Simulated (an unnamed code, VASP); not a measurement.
# AlRh (Al-Rh stack, (100) layers) in two plane-wave programs, part 2 of 2

One calculation is typed for both programs; each brings its own data sets. How far apart do they land? Of the first pair: The structure shown is the start of the unnamed-code relaxation below; VASP solves that cell, so the two are compared at the walk's first step.

VASP 6.6.1 and the unnamed code.

So far. Step 4 (Comparison): The forces differ by 5.2 meV/Å r.m.s., which is 0.7 % of the r.m.s. force of 0.806 eV/Å (both taken over all components). Where the cell holds vacuum, a pressure given here is an average over it and none of the material. Step 5 (unnamed code: relaxation, PBEsol): This is the run of step 2 again, met here at its other cell.

**6. VASP: single point, PBEsol, relaxed cell, pair 2**

Level of this step: PBEsol; plane waves and PAW (Al, Rh_pv) (VASP).

The same cell, functional, mesh and smearing now go to VASP, with its own data sets.

Input file INCAR:

```
SYSTEM = AlRh
PREC = Accurate
ENCUT = 400
EDIFF = 1E-06
NELM = 120
ISMEAR = 0
SIGMA = 0.1
LREAL = .FALSE.
ALGO = Normal
GGA = PS
NBANDS = 15
LASPH = .TRUE.
LORBIT = 11
LWAVE = .FALSE.
LCHARG = .FALSE.
ISIF = 2
LDIPOL = .TRUE.
IDIPOL = 3
DIPOL = 0.5 0.5 0.234
LVHAR = .TRUE.
GGA_COMPAT = .FALSE.
NELMDL = -8
KPAR = 2
```

Input file POSCAR:

```
AlRh
1.0
    3.0118959726      0.0000000000      0.0000000000
    0.0000000000      3.0118959726      0.0000000000
    0.0000000000      0.0000000000     27.5999999560
Al Rh
1 1
Direct
    0.0000000000      0.0000000000      0.2151365936
    0.5000000000      0.5000000000      0.2522547115
```

Input file KPOINTS:

```
Automatic mesh
0
Gamma
8 8 1
0 0 0
```

PAW data sets: Al and Rh_pv (PBE family, release 64).

On the command line:

```
$ mpirun -np 2 vasp_std
```

Numbers of over 12 decimals in the logs are rounded to 6 here.

The log of the run:

```text
[banner, memory and clock lines left out]
running    2 mpi-ranks, on    1 nodes
[...]
[... a notice as in an earlier step ...]

 LDA part: xc-table for (Slater+PW92), standard interpolation
 POSCAR, INCAR and KPOINTS ok, starting setup
[...]
entering main loop
       N       E                     dE             d eps       ncg     rms          rms(c)
DAV:   1     0.575934664061E+02    0.57593E+02   -0.85241E+03   634   0.702E+02
DAV:   2    -0.103192133100E+02   -0.67913E+02   -0.64263E+02   583   0.173E+02
DAV:   3    -0.129368626893E+02   -0.26176E+01   -0.25834E+01   555   0.310E+01
DAV:   4    -0.129743634395E+02   -0.37501E-01   -0.37480E-01   708   0.417E+00
[...]
DAV:  24    -0.117084906345E+02   -0.23023E-05   -0.10810E-07   428   0.998E-04    0.124E-04
DAV:  25    -0.117084916677E+02   -0.10332E-05   -0.41974E-08   379   0.511E-04    0.429E-05
DAV:  26    -0.117084918983E+02   -0.23058E-06   -0.83876E-09   372   0.310E-04
   1 F= -.11708492E+02 E0= -.11705094E+02  d E =-.679619E-02
```

From OUTCAR (step 6):

```text
  Total       -0.0464346     -0.0464346     -0.0927035      0.0000000      0.0000000     -0.0000000
  in kB       -0.2971417     -0.2971417     -0.5932226      0.0000000      0.0000000     -0.0000000
  external PRESSURE =      -0.3958353 kB  Pullay stress =       0.0000000 kB

 POSITION                                       TOTAL-FORCE (eV/Angst)
 -----------------------------------------------------------------------------------
      0.00000      0.00000      5.93777        -0.000000      0.000000     -0.021888
      1.50595      1.50595      6.96223         0.000000     -0.000000      0.021888
 -----------------------------------------------------------------------------------
    total drift:                               -0.000000      0.000000      0.000249

  FREE ENERGIE OF THE ION-ELECTRON SYSTEM (eV)
  ---------------------------------------------------
  free  energy   TOTEN  =       -11.7084918983 eV

  energy  without entropy=      -11.7016957052  energy(sigma->0) =      -11.70509380

[... 1 part as in an earlier step ...]

[... 2 further parts left out ...]
[key lines of the parts left out:]
E-fermi :  -2.4184
```

The run ends at a pressure of -0.04 GPa, with forces up to 0.022 eV/Å.

**7. Comparison**

What differs besides the data sets and the points named for the pairs above, as far as they apply: the data sets hold 20 valence electrons in the unnamed code (on its PAW soft_1 files) and 18 in VASP. Total energies have different zeros and are not compared.

The largest component of a force difference here is 25 meV/Å. Where the cell holds vacuum, a pressure given here is an average over it and none of the material.

**8. The unnamed code: zone-centre phonons, PBEsol**

Second derivatives magnify differences that forces hide, and they need a tight electronic threshold.

The cell is taken from a series of runs on this material, whose earlier steps may have relaxed, scaled, displaced or heated it; both programs get it as it stands.

Input file input.yaml:

```yaml
crystal:
  lattice:
    - [3.0354590324, 0.0, 0.0]
    - [0.0, 3.0354590324, 0.0]
    - [0.0, 0.0, 27.599999956]
  atoms:
    - { symbol: Al, position: [0.0, 0.0, 0.2158984667] }
    - { symbol: Rh, position: [0.5, 0.5, 0.2514928384] }
  periodic: [true, true, false]
kpoints:
  mp_grid: { grid: [6, 6, 1] }
hamiltonian:
  xc: pbesol
  pseudopotentials: { kind: paw, paw: { folder: soft_1 }, xc_functional: pbe }
scf:
  occupations: { method: methfessel_paxton, width: 0.2 }
output:
  eigenvalues: true
phonons:
  method: dfpt
  qmesh: [2, 2, 1]
  temperatures: { t_max: 1000, t_step: 50 }
  qpath:
    path: [[0.0, 0.0, 0.0], [0.0, 0.5, 0.0], [0.5, 0.5, 0.0], [0.0, 0.0, 0.0]]
    npoints: 10
```

On the command line:

```
$ dft run input.yaml --threads 4 --pin off --max-ram 12288MiB --backend cpu --events-out ev --progress --plain --runs-dir out
```

The log of the run:

```text
[...]
Crystal: 2 atoms, lattice volume = 254.307 Å³
Basis set: ecut = 420 eV, 4909 PW (Γ), exchange–correlation on 48×48×384 points (8 copies of the dense FFT grid, shifted against one another)
Bands: 14, of which v1, the nominal top of the filled ones, is band 10 counted from 1 (9 counted from 0)
Symmetry: 8 space group operations
k-points: 10 of 36
[...]
largest difference from the sums on the solved wave vectors: F 3.63e-2 eV, S 5.64e-5 and C_V 2.00e-5 eV/K
  zero-point energy: 0.078785 eV/cell   skipped modes (ω ≤ 0): 35, of them read as no rigid motion or as one in doubt: 32 (5.100e-1 modes/cell left out, lowest -41.89 cm⁻¹)   left out of the sums: 8.63e-2 of the cell's modes: C_V's classical limit lies that fraction below 3 k_B per atom; for a crystal, a wire or a layer, F and S can be off by more, and a phonons.interpolated_qmesh denser along its periods is the remedy for the sampling
[key lines of the parts left out:]
SCF converged after 12 iterations
Free energy (F): -6862.815178 eV
Fermi energy:    -4.030116 eV
```

Elapsed: 34 s, on 4 threads of Arm Neoverse V1, shared host; peak memory 0.8 GiB.

**9. VASP: zone-centre phonons, PBEsol**

The same cell, functional, mesh and smearing now go to VASP, with its own data sets.

INCAR: that of step 6 with these lines changed.

```diff
@@ -2,7 +2,7 @@
 PREC = Accurate
-ENCUT = 400
-EDIFF = 1E-06
+ENCUT = 500
+EDIFF = 1E-08
 NELM = 120
-ISMEAR = 0
-SIGMA = 0.1
+ISMEAR = 1
+SIGMA = 0.2
 LREAL = .FALSE.
@@ -20,2 +20,3 @@
 LVHAR = .TRUE.
+IBRION = 8
 GGA_COMPAT = .FALSE.
```

Input file POSCAR:

```
AlRh
1.0
    3.0354590324      0.0000000000      0.0000000000
    0.0000000000      3.0354590324      0.0000000000
    0.0000000000      0.0000000000     27.5999999560
Al Rh
1 1
Direct
    0.0000000000      0.0000000000      0.2158984667
    0.5000000000      0.5000000000      0.2514928384
```

Input file KPOINTS:

```
Automatic mesh
0
Gamma
6 6 1
0 0 0
```

On the command line:

```
$ mpirun -np 2 vasp_std
```

The log of the run:

```text
[... set-up lines as in an earlier step ...]
 entering main loop
       N       E                     dE             d eps       ncg     rms          rms(c)
DAV:   1     0.750599789921E+02    0.75060E+02   -0.89174E+03   412   0.828E+02
DAV:   2    -0.913693828989E+01   -0.84197E+02   -0.79370E+02   391   0.193E+02
DAV:   3    -0.128104610517E+02   -0.36735E+01   -0.36342E+01   384   0.363E+01
DAV:   4    -0.128666259170E+02   -0.56165E-01   -0.56138E-01   434   0.492E+00
[...]
DAV:  27    -0.117043587203E+02   -0.50096E-07    0.37410E-10   269   0.626E-05    0.857E-06
DAV:  28    -0.117043587412E+02   -0.20817E-07    0.82890E-10   248   0.411E-05    0.509E-06
DAV:  29    -0.117043587487E+02   -0.75370E-08    0.11741E-09   248   0.306E-05
   1 F= -.11704359E+02 E0= -.11706991E+02  d E =0.789674E-02
 Linear response reoptimize wavefunctions to high precision
DAV:   1    -0.117043587491E+02   -0.40745E-09    0.13820E-09   262   0.171E-05
DAV:   2    -0.117043587491E+02   -0.27285E-10    0.14096E-09   269   0.744E-06
[...]
RMM:  19    -0.507769191896E+00   -0.30825E-07   -0.96397E-08   876   0.236E-05    0.805E-07
RMM:  20    -0.507769174223E+00    0.17673E-07   -0.72726E-08   775   0.186E-05    0.822E-07
RMM:  21    -0.507769178576E+00   -0.43531E-08   -0.59603E-08   592   0.143E-05    0.783E-07
 first order change of Fermi-energy  -0.65339E-03
 force on displaced ion       2 direction 1 :  -9.695   0.000   0.002
 Linear response progress:
  Degree of freedom:   4/  4
       N       E                     dE             d eps       ncg     rms          rms(c)
RMM:   1    -0.458147598682E+00   -0.45815E+00    0.25961E+01   331   0.821E+01
RMM:   2    -0.592900405749E+00   -0.13475E+00   -0.15167E-01   509   0.337E+00    0.406E-01
RMM:   3    -0.576099413661E+00    0.16801E-01   -0.72981E-02   517   0.140E+00    0.495E-01
RMM:   4    -0.572730820488E+00    0.33686E-02   -0.12380E-02   491   0.849E-01    0.948E-02
[...]
RMM:  23    -0.575387733406E+00   -0.26956E-07   -0.46433E-09   539   0.105E-05    0.476E-07
RMM:  24    -0.575387744038E+00   -0.10632E-07    0.83461E-10   455   0.818E-06    0.140E-07
RMM:  25    -0.575387743790E+00    0.24839E-09   -0.14842E-09   407   0.705E-06    0.137E-07
 first order change of Fermi-energy  -0.16005E+01
 force on displaced ion       2 direction 3 :   0.000   0.000 -42.522
 Linear response finished
```

From OUTCAR (step 9):

```text
  Total       -0.2406054     -0.2406054      0.2564802      0.0000000      0.0000000      0.0000000
  in kB       -1.5158564     -1.5158564      1.6158706      0.0000000      0.0000000      0.0000000
  external PRESSURE =      -0.4719474 kB  Pullay stress =       0.0000000 kB

 POSITION                                       TOTAL-FORCE (eV/Angst)
 -----------------------------------------------------------------------------------
      0.00000      0.00000      5.95880         0.000000      0.000000     -0.265039
      1.51773      1.51773      6.94120         0.000000     -0.000000      0.265039
 -----------------------------------------------------------------------------------
    total drift:                                0.000000     -0.000000      0.000215

[... 2 further parts left out ...]
```

Energies printed during the response cycles are not total energies of the cell.

**10. Differences**

What differs besides the data sets and the points named for the pairs above, as far as they apply: VASP's run holds the zone centre alone; the data sets hold 20 valence electrons in the unnamed code (on its PAW soft_1 files) and 18 in VASP; the cutoff is 420 eV in the unnamed code and 500 eV in VASP. Total energies have different zeros and are not compared.

Both answers:

| quantity | unnamed code | VASP | difference |
| --- | --- | --- | --- |
| frequency 1 of the sorted lists (cm⁻¹) | 0.0 | -253.1 | +253.1 |

That frequency is where the two lists differ most. Here are all the zone-centre modes by rising frequency (cm⁻¹; imaginary ones negative). Three are rigid translations and should lie at zero:

| program | modes |
| --- | --- |
| unnamed code | 0.0, 0.0, 0.0, 310.7, 348.6, 348.6 |
| VASP | -253.1, -0.1, -0.1, 351.3, 351.3, 427.3 |

Not compared: the zone-centre modes one by one (VASP has an acoustic mode far from zero). Where the cell holds vacuum, a pressure given here is an average over it and none of the material.

**11. What came out**

| Item | Value |
| --- | --- |
| r.m.s. force difference (single point, PBEsol, start cell, pair 1) | 0.65 % of the r.m.s. force |
| r.m.s. force difference (single point, PBEsol, relaxed cell, pair 2) | 15 meV/Å |
| difference in frequency 1 of the sorted lists (zone-centre phonons, PBEsol) | 253 cm⁻¹ |

What this shows: The r.m.s. force difference is 15 meV/Å (single point, PBEsol, relaxed cell, pair 2), beyond the 12 meV/Å picked in this series as the mark of a large difference. The data sets hold unlike numbers of valence electrons (20 in the unnamed code and 18 in VASP), so part of the differences may come from the potentials. What causes the difference of the single point, PBEsol, relaxed cell, pair 2 pair stays open here. What causes the difference of the zone-centre phonons, PBEsol pair stays open here. 3 further pairs of this series are not shown here. How closely two codes agree says nothing of how well the functional describes the real material.

**Rerun: the dipole correction in a response run**

The input of VASP's phonon run in step 9 combines linear response (IBRION = 8) with the dipole correction (LDIPOL). VASP doesn't warn of that, but in this version the combination can spoil the modes that move atoms along the normal. The modes show it: a free slab can be moved in any direction at no cost, so three of them must be zero, yet only two lie within 10 cm⁻¹ of zero.

The rerun leaves the dipole correction out. Changes to INCAR:

```diff
-LDIPOL = .TRUE.
-IDIPOL = 3
-DIPOL = 0.5 0.5 0.234
-LVHAR = .TRUE.
```

The runs of the test:

| run | LDIPOL |
| --- | --- |
| first run | on |
| rerun | off |
| finite displacements | on |

The modes in cm⁻¹, with imaginary ones negative and each column sorted, so that a row need not be the same vibration throughout:

| no. | first run | rerun | finite displacements | unnamed code, unchanged |
| --- | --- | --- | --- | --- |
| 1 | -253.1 | -0.1 | 0.0 | 0.0 |
| 2 | -0.1 | -0.1 | 0.0 | 0.0 |
| 3 | -0.1 | 0.0 | 0.0 | 0.0 |
| 4 | 351.3 | 311.5 | 310.5 | 310.7 |
| 5 | 351.3 | 351.4 | 351.3 | 348.6 |
| 6 | 427.3 | 351.4 | 351.3 | 348.6 |

Finite displacements (IBRION = 6) are an independent check, and do work with the dipole correction. Row by row, the rerun and that check differ by at most 1.1 cm⁻¹. Differences are taken before rounding. The first run was on 2 MPI ranks of Intel Xeon Platinum 8488C (Sapphire Rapids), shared host. The new runs used another build of VASP 6.6.1, on 2 MPI ranks of AMD EPYC (Zen 4) in a virtual machine, shared host.

Row by row, the first run and the rerun differ most at no. 1 (-253.1 against -0.1 cm⁻¹), no. 4 (351.3 against 311.5 cm⁻¹) and no. 6 (427.3 against 351.4 cm⁻¹). Row by row, the rerun and the unnamed code differ by at most 2.8 cm⁻¹. These values supersede the first ones. Other numbers and conclusions above still rest on the first settings, and may be off too.

[Lines on the potential files, build, host, timing and source positions are cut from VASP's logs without a mark.]

[Logs are printed without paths, hosts, clocks, repeated set-up lines and the standing remarks that a program may print on its own settings, such as how far it seeks lower states.]

[Hosts, paths, dates, database ids (printed as entryN), source tags and the programs' standing remarks are cut or masked in the printed files.]

[VASP runs that did not converge can be left out without a line of their own.]
